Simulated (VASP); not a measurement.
# Ru: surface energy and work function by face, part 2 of 5

How do surface energy, work function and relaxation of Ru depend on the face?

VASP 6.6.1; PBEsol; plane waves and PAW (Ru).

So far. Step 3 (The bulk reference, job self-consistent run, k-mesh …): The run ends at a pressure of -0.41 GPa.

**4. Relaxing the slab, 8 atoms, face Ru(0001)**

System of this step: Ru(0001). The cell holds 8 atoms: 8 Ru. Cell: a = 2.687 Å, b = 2.687 Å, c = 29.808 Å, α = 90.0°, β = 90.0°, γ = 60.0°. It derives from Ru. 8 layers of hcp Ru, cut at this functional's lattice. Vacuum lies along c.

All atoms relax at the fixed cell.

The input, INCAR:

```
SYSTEM = Ru
PREC = Normal
ENCUT = 320
EDIFF = 1E-05
NELM = 120
ISMEAR = 1
SIGMA = 0.15
LREAL = .FALSE.
ALGO = Fast
GGA = PS
NBANDS = 40
LASPH = .TRUE.
LORBIT = 11
LWAVE = .FALSE.
LCHARG = .FALSE.
KPAR = 4
IBRION = 2
NSW = 40
ISIF = 2
EDIFFG = -0.03
POTIM = 0.4
MAXMIX = 40
```

The input, POSCAR:

```
Ru
1.0
    2.6867522658      0.0000000000      0.0000000000
    1.3433761329      2.3267957159      0.0000000000
    0.0000000000      0.0000000000     29.8077936566
Ru
8
Direct
    0.6666666700      0.6666666700      0.2516120500
    0.0000000000      0.0000000000      0.3225800300
    0.6666666700      0.6666666700      0.3935480200
    0.0000000000      0.0000000000      0.4645160100
    0.6666666700      0.6666666700      0.5354839900
    0.0000000000      0.0000000000      0.6064519800
    0.6666666700      0.6666666700      0.6774199700
    0.0000000000      0.0000000000      0.7483879500
```

The input, KPOINTS:

```
Automatic mesh
0
Gamma
15 15 1
0 0 0
```

PAW data sets: Ru (PBE family, release 64).

The run is started by

```
mpirun -np 4 vasp_std
```

The program printed:

```text
[banner, memory and clock lines left out]
running    4 mpi-ranks, on    1 nodes
 distrk:  each k-point on    1 cores,    4 groups
 distr:  one band on    1 cores,    1 groups

 POSCAR found type information on POSCAR Ru
 POSCAR found :  1 types and       8 ions
 [... a notice as in an earlier step ...]

 LDA part: xc-table for (Slater+PW92), standard interpolation
 POSCAR, INCAR and KPOINTS ok, starting setup
 FFT: planning ... GRIDC
 FFT: planning ... GRID_SOFT
 FFT: planning ... GRID
 WAVECAR not read
 entering main loop
       N       E                     dE             d eps       ncg     rms          rms(c)
DAV:   1     0.306030860544E+03    0.30603E+03   -0.22846E+04  2192   0.984E+02
DAV:   2    -0.634748547135E+02   -0.36951E+03   -0.34059E+03  2536   0.259E+02
DAV:   3    -0.847208517372E+02   -0.21246E+02   -0.20432E+02  3144   0.560E+01
DAV:   4    -0.855846082797E+02   -0.86376E+00   -0.83730E+00  2720   0.110E+01
DAV:   5    -0.856308553828E+02   -0.46247E-01   -0.45903E-01  3160   0.222E+00    0.374E+01
RMM:   6    -0.945850479561E+02   -0.89542E+01   -0.40482E+01  2574   0.242E+01    0.250E+01
RMM:   7    -0.169998531527E+03   -0.75413E+02   -0.12679E+02  3324   0.430E+01    0.484E+01
RMM:   8    -0.126696068421E+03    0.43302E+02   -0.39591E+01  2720   0.180E+01    0.392E+01
RMM:   9    -0.101253009927E+03    0.25443E+02   -0.24958E+01  2624   0.161E+01    0.312E+01
RMM:  10    -0.888947047184E+02    0.12358E+02   -0.40697E+01  2806   0.178E+01    0.196E+01
RMM:  11    -0.794772368172E+02    0.94175E+01   -0.60547E+00  2387   0.777E+00    0.102E+01
RMM:  12    -0.798791060659E+02   -0.40187E+00   -0.42531E+00  2605   0.477E+00    0.869E+00
RMM:  13    -0.799133478604E+02   -0.34242E-01   -0.45638E-01  2539   0.207E+00    0.777E+00
RMM:  14    -0.798984973843E+02    0.14850E-01   -0.14308E-01  2679   0.104E+00    0.686E+00
RMM:  15    -0.795034633474E+02    0.39503E+00   -0.28369E-01  2607   0.178E+00    0.400E+00
RMM:  16    -0.792975236243E+02    0.20594E+00   -0.21016E-01  2545   0.117E+00    0.242E+00
RMM:  17    -0.792206462783E+02    0.76877E-01   -0.12191E-01  2660   0.721E-01    0.147E+00
RMM:  18    -0.791981783371E+02    0.22468E-01   -0.52294E-02  2506   0.665E-01    0.105E+00
RMM:  19    -0.791986045362E+02   -0.42620E-03   -0.11730E-01  2727   0.714E-01    0.749E-01
RMM:  20    -0.791995534829E+02   -0.94895E-03   -0.10223E-02  2778   0.260E-01    0.729E-01
RMM:  21    -0.791947846024E+02    0.47689E-02   -0.27570E-03  2300   0.236E-01    0.469E-01
RMM:  22    -0.791913057368E+02    0.34789E-02   -0.82434E-03  2510   0.210E-01    0.114E-01
RMM:  23    -0.791915865395E+02   -0.28080E-03   -0.44154E-04  2331   0.864E-02    0.120E-01
RMM:  24    -0.791914244314E+02    0.16211E-03   -0.11331E-03  2540   0.648E-02    0.568E-02
RMM:  25    -0.791913668698E+02    0.57562E-04   -0.14521E-04  2145   0.357E-02    0.666E-02
RMM:  26    -0.791913755806E+02   -0.87107E-05   -0.71230E-05  2133   0.382E-02
|                                                                             |
|               ----> ADVICE to this user running VASP <----                  |
|                                                                             |
|     Your highest band is occupied at some k-points! Unless you are          |
|     performing a calculation for an insulator or semiconductor, without     |
|     unoccupied bands, you have included TOO FEW BANDS!! Please increase     |
|     the parameter NBANDS in file INCAR to ensure that the highest band      |
|     is unoccupied at all k-points. It is always recommended to include      |
|     a few unoccupied bands to accelerate the convergence of                 |
|     molecular-dynamics runs (even for insulators or semiconductors),        |
|     since the presence of unoccupied bands improves wavefunction            |
|     prediction and helps to suppress 'band-crossings'.                      |
|                                                                             |

   1 F= -.79191376E+02 E0= -.79189957E+02  d E =-.791914E+02
 curvature:   0.00 expect dE= 0.000E+00 dE for cont linesearch  0.000E+00
 trial: gam= 0.00000 g(F)=  0.947E-01 g(S)=  0.000E+00 ort = 0.000E+00 (trialstep = 0.100E+01)
 search vector abs. value=  0.947E-01
 bond charge predicted
       N       E                     dE             d eps       ncg     rms          rms(c)
DAV:   1    -0.792413385397E+02   -0.49972E-01   -0.12612E+01  2192   0.136E+01    0.820E-01
RMM:   2    -0.792575759080E+02   -0.16237E-01   -0.15836E-01  2224   0.221E+00    0.132E+00
RMM:   3    -0.792878907906E+02   -0.30315E-01   -0.10890E-01  2443   0.109E+00    0.128E+00
RMM:   4    -0.792545786862E+02    0.33312E-01   -0.24784E-02  2372   0.528E-01    0.451E-01
RMM:   5    -0.792540607239E+02    0.51796E-03   -0.12112E-02  2571   0.296E-01    0.351E-01
RMM:   6    -0.792524244002E+02    0.16363E-02   -0.27707E-03  2391   0.177E-01    0.240E-01
RMM:   7    -0.792519216640E+02    0.50274E-03   -0.37951E-03  2570   0.140E-01    0.130E-01
RMM:   8    -0.792517473459E+02    0.17432E-03   -0.43645E-04  2443   0.750E-02    0.743E-02
RMM:   9    -0.792517168400E+02    0.30506E-04   -0.35342E-04  2583   0.537E-02    0.616E-02
RMM:  10    -0.792516854616E+02    0.31378E-04   -0.97404E-05  2019   0.270E-02    0.337E-02
RMM:  11    -0.792516857232E+02   -0.26168E-06   -0.70557E-05  1841   0.230E-02
|                                                                             |
|               ----> ADVICE to this user running VASP <----                  |
|                                                                             |
|     Your highest band is occupied at some k-points! Unless you are          |
|     performing a calculation for an insulator or semiconductor, without     |
|     unoccupied bands, you have included TOO FEW BANDS!! Please increase     |
|     the parameter NBANDS in file INCAR to ensure that the highest band      |
|     is unoccupied at all k-points. It is always recommended to include      |
|     a few unoccupied bands to accelerate the convergence of                 |
|     molecular-dynamics runs (even for insulators or semiconductors),        |
|     since the presence of unoccupied bands improves wavefunction            |
|     prediction and helps to suppress 'band-crossings'.                      |
|                                                                             |

   2 F= -.79251686E+02 E0= -.79251045E+02  d E =-.603101E-01
[...]
|     Your highest band is occupied at some k-points! Unless you are          |
[... from here on, the cycles between the ionic steps are left out ...]
   3 F= -.79254956E+02 E0= -.79254590E+02  d E =-.635801E-01
[...]
|     Your highest band is occupied at some k-points! Unless you are          |
   4 F= -.79258527E+02 E0= -.79258057E+02  d E =-.357111E-02
   5 F= -.79258971E+02 E0= -.79258472E+02  d E =-.401577E-02
   6 F= -.79258982E+02 E0= -.79258474E+02  d E =-.402655E-02
   7 F= -.79258984E+02 E0= -.79258465E+02  d E =-.402852E-02
   8 F= -.79258986E+02 E0= -.79258470E+02  d E =-.403054E-02
 curvature:  -0.21 expect dE=-0.805E-04 dE for cont linesearch -0.847E-06
 ZBRENT: accuracy reached
 trial: gam= 0.04586 g(F)=  0.383E-03 g(S)=  0.000E+00 ort = 0.146E-03 (trialstep = 0.116E+01)
 search vector abs. value=  0.408E-03
 bond charge predicted
       N       E                     dE             d eps       ncg     rms          rms(c)
DAV:   1    -0.792592169272E+02   -0.23087E-03   -0.70686E-02  2160   0.103E+00    0.493E-02
RMM:   2    -0.792592556717E+02   -0.38745E-04   -0.10475E-03  2257   0.169E-01    0.473E-02
RMM:   3    -0.792592237001E+02    0.31972E-04   -0.25914E-04  2492   0.676E-02    0.473E-02
RMM:   4    -0.792592396766E+02   -0.15976E-04   -0.19313E-04  2356   0.482E-02    0.106E-02
RMM:   5    -0.792592629886E+02   -0.23312E-04   -0.54820E-05  1642   0.243E-02    0.584E-03
RMM:   6    -0.792592712145E+02   -0.82259E-05   -0.13072E-05  1233   0.126E-02
|                                                                             |
|               ----> ADVICE to this user running VASP <----                  |
|                                                                             |
|     Your highest band is occupied at some k-points! Unless you are          |
|     performing a calculation for an insulator or semiconductor, without     |
|     unoccupied bands, you have included TOO FEW BANDS!! Please increase     |
|     the parameter NBANDS in file INCAR to ensure that the highest band      |
|     is unoccupied at all k-points. It is always recommended to include      |
|     a few unoccupied bands to accelerate the convergence of                 |
|     molecular-dynamics runs (even for insulators or semiconductors),        |
|     since the presence of unoccupied bands improves wavefunction            |
|     prediction and helps to suppress 'band-crossings'.                      |
|                                                                             |

   9 F= -.79259271E+02 E0= -.79258761E+02  d E =-.284945E-03
 trial-energy change:   -0.000285  1 .order   -0.000279   -0.000451   -0.000107
 step:   1.5184(harm=  1.5184)  dis= 0.00328  next Energy=   -79.259282 (dE=-0.296E-03)
 reached required accuracy - stopping structural energy minimisation
```

Run time: 57 s. Hardware: 4 MPI ranks of AMD EPYC 9R45, shared host; peak memory 0.7 GiB.

From OUTCAR (step 4):

```text
  LATTYP: Found a hexagonal cell.
 ALAT       =     2.6867522658
 C/A-ratio  =    11.0943588047

 Subroutine GETGRP returns: Found 12 space group operations
 (whereof  6 operations were pure point group operations)

The static configuration has the point symmetry C_3v.
 The point group associated with its full space group is D_3d.

 Found     27 irreducible k-points:

   k-points           NKPTS =     27   k-points in BZ     NKDIM =     27   number of bands    NBANDS=     40

   dimension x,y,z NGX =    12 NGY =   12 NGZ =  140
   dimension x,y,z NGXF=    24 NGYF=   24 NGZF=  280

   ENCUT  =  320.0 eV  23.52 Ry    4.85 a.u.   3.92  3.92 43.48*2*pi/ulx,y,z

   NELECT =      64.0000    total number of electrons

 E-fermi :   5.1694

 k-point     1 :       0.0000    0.0000    0.0000
  band No.  band energies     occupation
    ...
     33       4.3498      2.00000
     34       4.3498      2.00000
     35       4.9114      2.03536
     36       4.9114      2.03536
     37       4.9651      2.06616
     38       5.5269     -0.00384
     39       5.5269     -0.00384
     40       5.9886     -0.00000

 k-point     2 :       0.0667    0.0000    0.0000
  band No.  band energies     occupation
    ...
     33       4.2825      2.00000
     34       4.3060      2.00000
     35       4.5516      2.00000
     36       4.8706      2.01642
     37       4.8920      2.02524
     38       5.2248      0.41930
     39       5.2759      0.07309
     40       5.4946     -0.00895

  Total       -3.9676131     -3.9676131     -0.8953607     -0.0000000      0.0000000      0.0000000
  in kB      -34.1133355    -34.1133355     -7.6982658     -0.0000000      0.0000000      0.0000000
  external PRESSURE =     -25.3083122 kB  Pullay stress =       0.0000000 kB

  energy-cutoff  :      320.00
  volume of cell :      186.34
      direct lattice vectors                 reciprocal lattice vectors
     2.686752266  0.000000000  0.000000000     0.372196578 -0.214887795  0.000000000
     1.343376133  2.326795716  0.000000000     0.000000000  0.429775589  0.000000000
     0.000000000  0.000000000 29.807793657     0.000000000  0.000000000  0.033548273

 POSITION                                       TOTAL-FORCE (eV/Angst)
 -----------------------------------------------------------------------------------
      2.68675      1.55120      7.54782         0.000000     -0.000000      0.020412
      4.03013      2.32680      9.58525         0.000000     -0.000000      0.018649
      2.68675      1.55120     11.70956         0.000000      0.000000      0.013985
      1.34338      2.32680     13.84561        -0.000000     -0.000000      0.003295
      2.68675      1.55120     15.96219         0.000000     -0.000000     -0.003295
      4.03013      2.32680     18.09823        -0.000000     -0.000000     -0.013985
      2.68675      1.55120     20.22255        -0.000000      0.000000     -0.018649
      0.00000      0.00000     22.25997        -0.000000      0.000000     -0.020412
 -----------------------------------------------------------------------------------
    total drift:                               -0.000002     -0.000001      0.000000

  FREE ENERGIE OF THE ION-ELECTRON SYSTEM (eV)
  ---------------------------------------------------
  free  energy   TOTEN  =       -79.2592712145 eV

  energy  without entropy=      -79.2577409220  energy(sigma->0) =      -79.25876112

 total charge
# of ion       s       p       d       tot
------------------------------------------
    1        0.630   0.641   6.585   7.855
    2        0.660   0.880   6.647   8.187
    3        0.648   0.845   6.632   8.125
    4        0.649   0.850   6.626   8.125
    5        0.649   0.850   6.626   8.125
    6        0.648   0.845   6.632   8.125
    7        0.660   0.880   6.647   8.187
    8        0.630   0.641   6.585   7.855
--------------------------------------------------
tot          5.174   6.432  52.979  64.585

[... 1 part as in an earlier step ...]

[... 7 further parts left out ...]
```

CONTCAR:

```
Ru
   1.00000000000000
     2.6867522658000000    0.0000000000000000    0.0000000000000000
     1.3433761329000000    2.3267957158999999    0.0000000000000000
     0.0000000000000000    0.0000000000000000   29.8077936566000012
  Ru
     8
Direct
     0.6666666699999979    0.6666666699999979    0.2532164550633917
     1.0000000000000000    1.0000000000000000    0.3215684786565090
     0.6666666699999979    0.6666666699999979    0.3928355672241937
     0.0000000000000000    1.0000000000000000    0.4644962325798966
     0.6666666699999979    0.6666666699999979    0.5355037674201034
     1.0000000000000000    1.0000000000000000    0.6071644327758063
     0.6666666699999979    0.6666666699999979    0.6784315213434911
     0.0000000000000000    0.0000000000000000    0.7467835449366084
```

The run keeps the 12 symmetry operations of its start, so it cannot find a distortion of lower symmetry.

Step by step:

```
step  energy less that of the first step (eV)  largest force (eV/Å)
   1                                   0.0000                0.7989
   2                                  -0.0603                0.2501
   3                                  -0.0636                0.2092
   4                                  -0.0672                0.0566
   5                                  -0.0676                0.0539
   6                                  -0.0676                0.0546
   7                                  -0.0676                0.0570
   8                                  -0.0676                0.0555
   9                                  -0.0679                0.0204
```

The atoms that moved most (Å):

```
atom     dx     dy      dz  length
 Ru1  0.000  0.000   0.048   0.048
 Ru8  0.000  0.000  -0.048   0.048
 Ru2  0.000  0.000  -0.030   0.030
 Ru7  0.000  0.000   0.030   0.030
 Ru6  0.000  0.000   0.021   0.021
 Ru3  0.000  0.000  -0.021   0.021
```

The relaxed structure:

```cif
data_structure
_symmetry_space_group_name_H-M 'P 1'
_symmetry_Int_Tables_number 1
_cell_length_a 2.6868
_cell_length_b 2.6868
_cell_length_c 29.8078
_cell_angle_alpha 90.000
_cell_angle_beta 90.000
_cell_angle_gamma 60.000
_cell_volume 186.34
loop_
_atom_site_label
_atom_site_type_symbol
_atom_site_fract_x
_atom_site_fract_y
_atom_site_fract_z
_atom_site_occupancy
Ru1 Ru 0.66667 0.66667 0.25322 1
Ru2 Ru 0.00000 0.00000 0.32157 1
Ru3 Ru 0.66667 0.66667 0.39284 1
Ru4 Ru 0.00000 0.00000 0.46450 1
Ru5 Ru 0.66667 0.66667 0.53550 1
Ru6 Ru 0.00000 0.00000 0.60716 1
Ru7 Ru 0.66667 0.66667 0.67843 1
Ru8 Ru 0.00000 0.00000 0.74678 1
```

Numbers from this step:

| Quantity | Value |
| --- | --- |
| electronic cycles | 66 |
| electrons | 64 |
| free energy (TOTEN) | -79.2593 eV |
| energy at zero smearing | -79.2588 eV |
| Fermi energy | 5.169 eV |

The run ended after 9 ionic steps, 0.068 eV below its first step, once the forces on the free atoms met EDIFFG = -0.03.

The program warns that the highest band is occupied in this run, so too few bands may distort its numbers.

**Rerun: too few bands**

The log of the relaxation in step 4 has this warning:

```text
 -----------------------------------------------------------------------------
|                                                                             |
|               ----> ADVICE to this user running VASP <----                  |
|                                                                             |
|     Your highest band is occupied at some k-points! Unless you are          |
|     performing a calculation for an insulator or semiconductor, without     |
|     unoccupied bands, you have included TOO FEW BANDS!! Please increase     |
|     the parameter NBANDS in file INCAR to ensure that the highest band      |
|     is unoccupied at all k-points. It is always recommended to include      |
|     a few unoccupied bands to accelerate the convergence of                 |
|     molecular-dynamics runs (even for insulators or semiconductors),        |
|     since the presence of unoccupied bands improves wavefunction            |
|     prediction and helps to suppress 'band-crossings'.                      |
|                                                                             |
 -----------------------------------------------------------------------------
```

With 40 bands, the top one's occupation isn't zero at some k points. With no empty band above it, the run can't tell whether further states should be occupied. If they should, the Fermi level and all that follows from it are off.

The rerun has more bands. Changes to INCAR:

```diff
-NBANDS = 40
+NBANDS = 64
```

Started by `mpirun -np 4 vasp_std`, it ends with:

```text
RMM:   2    -0.792592790355E+02   -0.48491E-04   -0.73537E-04  3456   0.105E-01    0.400E-02
RMM:   3    -0.792592766206E+02    0.24148E-05   -0.12354E-04  3460   0.428E-02    0.236E-02
RMM:   4    -0.792592677240E+02    0.88967E-05   -0.26741E-05  2882   0.195E-02
   7 F= -.79259268E+02 E0= -.79258766E+02  d E =-.291465E-03
 trial-energy change:   -0.000291  1 .order   -0.000244   -0.000425   -0.000064
 step:   1.2620(harm=  1.3556)  dis= 0.00267  next Energy=   -79.259271 (dE=-0.295E-03)
 reached required accuracy - stopping structural energy minimisation
```

Before and after:

| run | bands | energy (eV) | Fermi energy (eV) | wall time |
| --- | --- | --- | --- | --- |
| first run | 40 | -79.2588 | 5.169 | 57 s |
| the same again | 40 | -79.2588 | 5.169 | 71 s |
| test | 56 | -79.2588 | 5.169 | 64 s |
| rerun | 64 | -79.2588 | 5.169 | 70 s |

The last two rows agree within 0.001 eV. The warning on the bands is gone from the rerun's log. The first run was on 4 MPI ranks of AMD EPYC 9R45 (Zen 5), shared host. The new runs used another build of VASP 6.6.1, on 4 MPI ranks of AMD EPYC (Zen 5) in a virtual machine, shared host.

The tabulated results hardly change.

(Part 2 of 5 ends here.)

[Lines on the potential files, build, host, timing and source positions are cut from VASP's logs without a mark.]

[Logs are printed without paths, hosts, clocks, repeated set-up lines and the standing remarks that a program may print on its own settings, such as how far it seeks lower states.]

[Hosts, paths, dates, database ids (printed as entryN), source tags and the programs' standing remarks are cut or masked in the printed files.]

[Runs that stopped without an error message from VASP are left out.]

[In band tables of VASP the shares of atoms and orbitals are scaled to a sum of 1 inside the atoms' spheres.]
